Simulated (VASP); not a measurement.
# Te2Mo: input slips in a band-gap run and what they do, part 2 of 2

Some runs for the gap of Te2Mo get a fault in the input on purpose. Which of them show, and how? The starting structure is a measured crystal structure from the Crystallography Open Database. Cell and atoms stay as given unless a step says otherwise.

VASP 6.6.1.

Results so far: reference 0.704 eV; a k mesh far too coarse and no band path 1.920 eV.

The database entry behind the starting cell has ideal inner coordinates that were not refined, so it need not match the best structure at ambient conditions.

### 5. Bands with a cutoff far too low

Level of this step: LDA, spin-polarised from an antiferromagnetic start; plane waves and PAW (Te, Mo_sv) (VASP).

A slip made on purpose: a cutoff far too low. Against step 2 the input has ENCUT = 110 (also changed: NELM).

Contents of INCAR:

```
SYSTEM = Te2Mo
PREC = Accurate
ENCUT = 110
EDIFF = 1E-06
NELM = 60
ISMEAR = 0
SIGMA = 0.03
LREAL = .FALSE.
ALGO = Normal
GGA = CA
NBANDS = 45
ISPIN = 2
MAGMOM = 0 0 0 0 1 -1
LMAXMIX = 4
LORBIT = 11
LWAVE = .FALSE.
LCHARG = .FALSE.
KPAR = 4
```

Contents of POSCAR:

```
Te2Mo
1.0
    3.5190000000      0.0000000000      0.0000000000
   -1.7595000000      3.0475433959      0.0000000000
    0.0000000000      0.0000000000     13.9640000000
Te Mo
4 2
Direct
    0.6666666667      0.3333333333      0.3750000000
    0.3333333333      0.6666666667      0.8750000000
    0.6666666667      0.3333333333      0.1250000000
    0.3333333333      0.6666666667      0.6250000000
    0.6666666667      0.3333333333      0.7500000000
    0.3333333333      0.6666666667      0.2500000000
```

Contents of KPOINTS:

```
Automatic mesh
0
Gamma
8 8 2
0 0 0
```

Contents of KPOINTS_OPT:

```
Line mode
8
Line-mode
Reciprocal
  0.00000000   0.00000000   0.00000000 GAMMA
  0.50000000   0.00000000   0.00000000 M

  0.50000000   0.00000000   0.00000000 M
  0.33333333   0.33333333   0.00000000 K

  0.33333333   0.33333333   0.00000000 K
  0.00000000   0.00000000   0.00000000 GAMMA

  0.00000000   0.00000000   0.00000000 GAMMA
  0.00000000   0.00000000   0.50000000 A

  0.00000000   0.00000000   0.50000000 A
  0.50000000   0.00000000   0.50000000 L

  0.50000000   0.00000000   0.50000000 L
  0.33333333   0.33333333   0.50000000 H

  0.33333333   0.33333333   0.50000000 H
  0.00000000   0.00000000   0.50000000 A

  0.50000000   0.00000000   0.50000000 L
  0.50000000   0.00000000   0.00000000 M

  0.33333333   0.33333333   0.00000000 K
  0.33333333   0.33333333   0.50000000 H
```

PAW data sets: Te and Mo_sv (LDA family, release 64).

Command:

```bash
> mpirun -np 4 vasp_std
```

The program printed:

```text
[... set-up lines as in an earlier step ...]
 entering main loop
       N       E                     dE             d eps       ncg     rms          rms(c)
DAV:   1     0.144592368623E+03    0.14459E+03   -0.11854E+04  4639   0.309E+02
DAV:   2    -0.987130389036E+01   -0.15446E+03   -0.14969E+03  4399   0.132E+02
DAV:   3    -0.140618823774E+02   -0.41906E+01   -0.41616E+01  4291   0.205E+01
DAV:   4    -0.140846517539E+02   -0.22769E-01   -0.22761E-01  4188   0.145E+00
[...]
DAV:  16     0.125625665831E+02    0.88526E-05   -0.15384E-05  4151   0.207E-02    0.589E-02
DAV:  17     0.125625804336E+02    0.13851E-04   -0.34253E-06  3675   0.623E-03    0.419E-02
DAV:  18     0.125625809031E+02    0.46954E-06   -0.10945E-06  2416   0.439E-03
   1 F= 0.12562581E+02 E0= 0.12563213E+02  d E =-.126386E-02  mag=    -0.0000
 Start KPOINTS_OPT (optional k-point list driver)
k-point batch [1-20\72]
       N       E                     dE             ncg
DAV:   1    -0.493200160729E+04   -0.18165E+05     4703
DAV:   2    -0.821110462657E+04   -0.32791E+04     4367
DAV:   3    -0.830268783205E+04   -0.91583E+02     4193
DAV:   4    -0.830319050394E+04   -0.50267E+00     4194
DAV:   5    -0.830319341538E+04   -0.29114E-02     4167
DAV:   6    -0.830319344040E+04   -0.25022E-04     3869
DAV:   7    -0.830319344069E+04   -0.29229E-06     3225
[...]
k-point batch [61-72\72]
       N       E                     dE             ncg
DAV:   1     0.803779358342E+03   -0.13868E+05     2818
DAV:   2    -0.114384619483E+04   -0.19476E+04     2616
DAV:   3    -0.119947175428E+04   -0.55626E+02     2430
DAV:   4    -0.119976267984E+04   -0.29093E+00     2455
DAV:   5    -0.119976409284E+04   -0.14130E-02     2405
DAV:   6    -0.119976410282E+04   -0.99771E-05     2332
DAV:   7    -0.119976410293E+04   -0.10667E-06     1808
```

The job ended after 18 s (4 MPI ranks of AMD EPYC 7R43, shared host; peak memory 0.49 GiB).

Parts of OUTCAR (step 5):

```text
  Total     -363.4754071   -363.4754071   -359.2789685      0.0000000      0.0000000      0.0000000
  in kB    -3888.7194162  -3888.7194162  -3843.8229201      0.0000000      0.0000000      0.0000000
  external PRESSURE =   -3873.7539175 kB  Pullay stress =       0.0000000 kB

 POSITION                                       TOTAL-FORCE (eV/Angst)
 -----------------------------------------------------------------------------------
      1.75950      1.01585      5.23650         0.000000     -0.000000     -0.255923
     -0.00000      2.03170     12.21850        -0.000000      0.000000     -0.255923
      1.75950      1.01585      1.74550         0.000000     -0.000000      0.255923
     -0.00000      2.03170      8.72750        -0.000000      0.000000      0.255923
      1.75950      1.01585     10.47300        -0.000000      0.000000     -0.000000
     -0.00000      2.03170      3.49100         0.000000     -0.000000     -0.000000
 -----------------------------------------------------------------------------------
    total drift:                               -0.000000      0.000000     -0.000000

  FREE ENERGIE OF THE ION-ELECTRON SYSTEM (eV)
  ---------------------------------------------------
  free  energy   TOTEN  =        12.5625809031 eV

  energy  without entropy=       12.5638447606  energy(sigma->0) =       12.56321283

 magnetization (x)
# of ion       s       p       d       tot
------------------------------------------
    1        0.000   0.000  -0.000   0.000
    2       -0.000  -0.000   0.000  -0.000
    3        0.000   0.000  -0.000   0.000
    4       -0.000  -0.000   0.000  -0.000
    5        0.000   0.000   0.000   0.000
    6       -0.000  -0.000  -0.000  -0.000
--------------------------------------------------
tot          0.000   0.000   0.000   0.000

[... 1 part as in an earlier step ...]

[... 2 further parts left out ...]
[key lines of the parts left out:]
E-fermi :   8.2340
```

With a cutoff far too low there is no gap to read, since by its occupations the run counts as a metal (its levels may still leave one).

### 6. Bands with no empty bands

A slip made on purpose: no empty bands. Against step 2 the input has NBANDS = 26 and no band path (also changed: NELM).

Edit INCAR of step 5 so:

```diff
@@ -2,3 +2,3 @@
 PREC = Accurate
-ENCUT = 110
+ENCUT = 350
 EDIFF = 1E-06
@@ -10,3 +10,3 @@
 GGA = CA
-NBANDS = 45
+NBANDS = 26
 ISPIN = 2
```

POSCAR is that of step 5.

KPOINTS is that of step 5.

Command:

```bash
> mpirun -np 4 vasp_std
```

The program printed:

```text
[... set-up lines as in an earlier step ...]
 entering main loop
       N       E                     dE             d eps       ncg     rms          rms(c)
DAV:   1     0.348059440908E+03    0.34806E+03   -0.23020E+04  2720   0.131E+03
DAV:   2    -0.114336009843E+02   -0.35949E+03   -0.35949E+03  2680   0.354E+02
DAV:   3    -0.389209265017E+02   -0.27487E+02   -0.27487E+02  2646   0.728E+01
DAV:   4    -0.419885263449E+02   -0.30676E+01   -0.30676E+01  2458   0.163E+01
[...]
DAV:  14    -0.411793573597E+02   -0.48101E-04   -0.21259E-04  2698   0.839E-02    0.378E-02
DAV:  15    -0.411793771045E+02   -0.19745E-04   -0.33181E-05  2636   0.338E-02    0.138E-02
DAV:  16    -0.411793775968E+02   -0.49236E-06   -0.51205E-06  1766   0.138E-02
 -----------------------------------------------------------------------------
|                                                                             |
|           W    W    AA    RRRRR   N    N  II  N    N   GGGG   !!!           |
|           W    W   A  A   R    R  NN   N  II  NN   N  G    G  !!!           |
|           W    W  A    A  R    R  N N  N  II  N N  N  G       !!!           |
|           W WW W  AAAAAA  RRRRR   N  N N  II  N  N N  G  GGG   !            |
|           WW  WW  A    A  R   R   N   NN  II  N   NN  G    G                |
|           W    W  A    A  R    R  N    N  II  N    N   GGGG   !!!           |
|                                                                             |
|     Your highest band is occupied at some k-points! Unless you are          |
|     performing a calculation for an insulator or semiconductor, without     |
|     unoccupied bands, you have included TOO FEW BANDS!! Please increase     |
|     the parameter NBANDS in file INCAR to ensure that the highest band      |
|     is unoccupied at all k-points. It is always recommended to include      |
|     a few unoccupied bands to accelerate the convergence of                 |
|     molecular-dynamics runs (even for insulators or semiconductors),        |
|     since the presence of unoccupied bands improves wavefunction            |
|     prediction and helps to suppress 'band-crossings'.                      |
|                                                                             |
 -----------------------------------------------------------------------------

   1 F= -.41179378E+02 E0= -.41179378E+02  d E =-.277444E-22  mag=    -0.0000
```

It took 32 s on 4 MPI ranks; peak memory 0.82 GiB.

From OUTCAR (step 6):

```text
  Total       -0.8009967     -0.8009967      2.9360363     -0.0000000      0.0000000     -0.0000000
  in kB       -8.5696343     -8.5696343     31.4118126     -0.0000000      0.0000000     -0.0000000
  external PRESSURE =       4.7575147 kB  Pullay stress =       0.0000000 kB

 POSITION                                       TOTAL-FORCE (eV/Angst)
 -----------------------------------------------------------------------------------
      1.75950      1.01585      5.23650         0.000000     -0.000000      0.606126
     -0.00000      2.03170     12.21850        -0.000000      0.000000      0.606126
      1.75950      1.01585      1.74550        -0.000000     -0.000000     -0.606126
     -0.00000      2.03170      8.72750        -0.000000     -0.000000     -0.606126
      1.75950      1.01585     10.47300         0.000000     -0.000000      0.000000
     -0.00000      2.03170      3.49100        -0.000000      0.000000      0.000000
 -----------------------------------------------------------------------------------
    total drift:                               -0.000000      0.000000     -0.000000

  FREE ENERGIE OF THE ION-ELECTRON SYSTEM (eV)
  ---------------------------------------------------
  free  energy   TOTEN  =       -41.1793775968 eV

  energy  without entropy=      -41.1793775968  energy(sigma->0) =      -41.17937760

 magnetization (x)
# of ion       s       p       d       tot
------------------------------------------
    1        0.000  -0.000   0.000  -0.000
    2       -0.000   0.000  -0.000   0.000
    3        0.000  -0.000   0.000  -0.000
    4       -0.000   0.000  -0.000   0.000
    5       -0.000  -0.000  -0.000  -0.000
    6        0.000   0.000   0.000   0.000
--------------------------------------------------
tot          0.000   0.000   0.000   0.000

[... 1 part as in an earlier step ...]

[... 2 further parts left out ...]
[key lines of the parts left out:]
E-fermi :   8.2921
```

The run converges, yet it holds no empty band, so no gap can be read from it.

### 7. Bands with spin polarisation switched off

A slip made on purpose: spin polarisation switched off. Against step 2 the input has no ISPIN and no MAGMOM (also changed: NBANDS and LMAXMIX).

Contents of INCAR:

```
SYSTEM = Te2Mo
PREC = Accurate
ENCUT = 350
EDIFF = 1E-06
NELM = 100
ISMEAR = 0
SIGMA = 0.03
LREAL = .FALSE.
ALGO = Normal
GGA = CA
NBANDS = 42
LORBIT = 11
LWAVE = .FALSE.
LCHARG = .FALSE.
KPAR = 4
```

POSCAR is that of step 6.

KPOINTS is that of step 6.

KPOINTS_OPT is that of step 5.

Command:

```bash
> mpirun -np 4 vasp_std
```

The program printed:

```text
[... set-up lines as in an earlier step ...]
 entering main loop
       N       E                     dE             d eps       ncg     rms          rms(c)
DAV:   1     0.302759716682E+03    0.30276E+03   -0.22008E+04  1960   0.815E+02
DAV:   2    -0.275610963923E+02   -0.33032E+03   -0.31604E+03  2016   0.247E+02
DAV:   3    -0.422457171107E+02   -0.14685E+02   -0.14484E+02  1988   0.469E+01
DAV:   4    -0.425003049784E+02   -0.25459E+00   -0.25443E+00  2020   0.628E+00
[...]
DAV:  12    -0.411794304731E+02    0.31307E-05   -0.99249E-05  1890   0.402E-02    0.144E-01
DAV:  13    -0.411793774686E+02    0.53004E-04   -0.20517E-04  1792   0.764E-02    0.116E-02
DAV:  14    -0.411793776793E+02   -0.21065E-06   -0.83206E-06  1760   0.137E-02
   1 F= -.41179378E+02 E0= -.41179378E+02  d E =-.882026E-30
 Start KPOINTS_OPT (optional k-point list driver)
k-point batch [1-20\72]
       N       E                     dE             ncg
DAV:   1    -0.131201216388E+04   -0.24385E+05     1984
DAV:   2    -0.788430536590E+04   -0.65723E+04     2016
DAV:   3    -0.819811187985E+04   -0.31381E+03     1998
DAV:   4    -0.820365258947E+04   -0.55407E+01     1936
DAV:   5    -0.820380187940E+04   -0.14929E+00     2004
DAV:   6    -0.820380733382E+04   -0.54544E-02     2020
DAV:   7    -0.820380755800E+04   -0.22418E-03     1976
DAV:   8    -0.820380756926E+04   -0.11255E-04     1542
DAV:   9    -0.820380756990E+04   -0.64047E-06     1270
[...]
k-point batch [61-72\72]
       N       E                     dE             ncg
DAV:   1     0.571673940086E+04   -0.19553E+05     1192
DAV:   2     0.191504621537E+04   -0.38017E+04     1202
DAV:   3     0.172742834774E+04   -0.18762E+03     1168
DAV:   4     0.172398244334E+04   -0.34459E+01     1116
DAV:   5     0.172389491678E+04   -0.87527E-01     1136
DAV:   6     0.172389133029E+04   -0.35865E-02     1156
DAV:   7     0.172389116117E+04   -0.16913E-03     1144
DAV:   8     0.172389115280E+04   -0.83640E-05      890
DAV:   9     0.172389115237E+04   -0.42727E-06      684
```

The job ended after 63 s (4 MPI ranks; peak memory 0.89 GiB).

From OUTCAR (step 7):

```text
  Total       -0.8126709     -0.8126709      2.9236357     -0.0000000     -0.0000000      0.0000000
  in kB       -8.6945334     -8.6945334     31.2791419     -0.0000000     -0.0000000      0.0000000
  external PRESSURE =       4.6300250 kB  Pullay stress =       0.0000000 kB

 POSITION                                       TOTAL-FORCE (eV/Angst)
 -----------------------------------------------------------------------------------
      1.75950      1.01585      5.23650        -0.000000      0.000000      0.606824
     -0.00000      2.03170     12.21850         0.000000      0.000000      0.606824
      1.75950      1.01585      1.74550        -0.000000      0.000000     -0.606824
     -0.00000      2.03170      8.72750         0.000000      0.000000     -0.606824
      1.75950      1.01585     10.47300        -0.000000      0.000000     -0.000000
     -0.00000      2.03170      3.49100         0.000000     -0.000000     -0.000000
 -----------------------------------------------------------------------------------
    total drift:                               -0.000000      0.000000     -0.000000

  FREE ENERGIE OF THE ION-ELECTRON SYSTEM (eV)
  ---------------------------------------------------
  free  energy   TOTEN  =       -41.1793776793 eV

  energy  without entropy=      -41.1793776793  energy(sigma->0) =      -41.17937768

[... 1 part as in an earlier step ...]

[... 2 further parts left out ...]
[key lines of the parts left out:]
E-fermi :   8.3282
```

With spin polarisation switched off the gap is 0.704 eV, +0.000 eV from the reference.

### 8. The runs compared

```csv
run,ended,gap (eV),change (eV),core minutes
reference,converged,0.704,-,9.8
a hybrid's name typed into the meta-GGA tag,stopped by VASP,-,-,0.253
a k mesh far too coarse and no band path,converged,1.92,1.216,0.24
a cutoff far too low,converged,none,-,1.17
no empty bands,converged,-,-,2.13
spin polarisation switched off,converged,0.704,0.0,4.2
```

Core minutes are wall time times ranks of the run shown, on a shared host.

### 9. Summary of results

| Quantity | Value |
| --- | --- |
| reference gap | 0.704 eV |
| gap with a k mesh far too coarse and no band path | 1.920 eV |
| gap with a cutoff far too low | none to read from the occupations |
| gap with spin polarisation switched off | 0.704 eV |
| run with a hybrid's name typed into the meta-GGA tag | stopped by VASP |
| run with no empty bands | converged |

VASP stopped by itself in the run with a hybrid's name typed into the meta-GGA tag. The run without empty bands converged, and still can't show a gap. Finished, but with signs in the output that stand out against the reference: a k mesh far too coarse and no band path, with the gap changed by +1.22 eV (signs: a stress of up to 20.0 GPa and forces of up to 3.85 eV/Å); a cutoff far too low, with no gap to read, since by its occupations the run counts as a metal (its levels may still leave one) (signs: a stress of up to 388.9 GPa). Little came of spin polarisation switched off in this material. The reference holds hardly any moment itself, so leaving spin out changes little against it; other magnetic starts weren't tried. Further runs on this material are not shown.

[Lines on the potential files, build, host, timing and source positions are cut from VASP's logs without a mark.]

[Logs are printed without paths, hosts, clocks, repeated set-up lines and the standing remarks that a program may print on its own settings, such as how far it seeks lower states.]

[Hosts, paths, dates, database ids (printed as entryN), source tags and the programs' standing remarks are cut or masked in the printed files.]
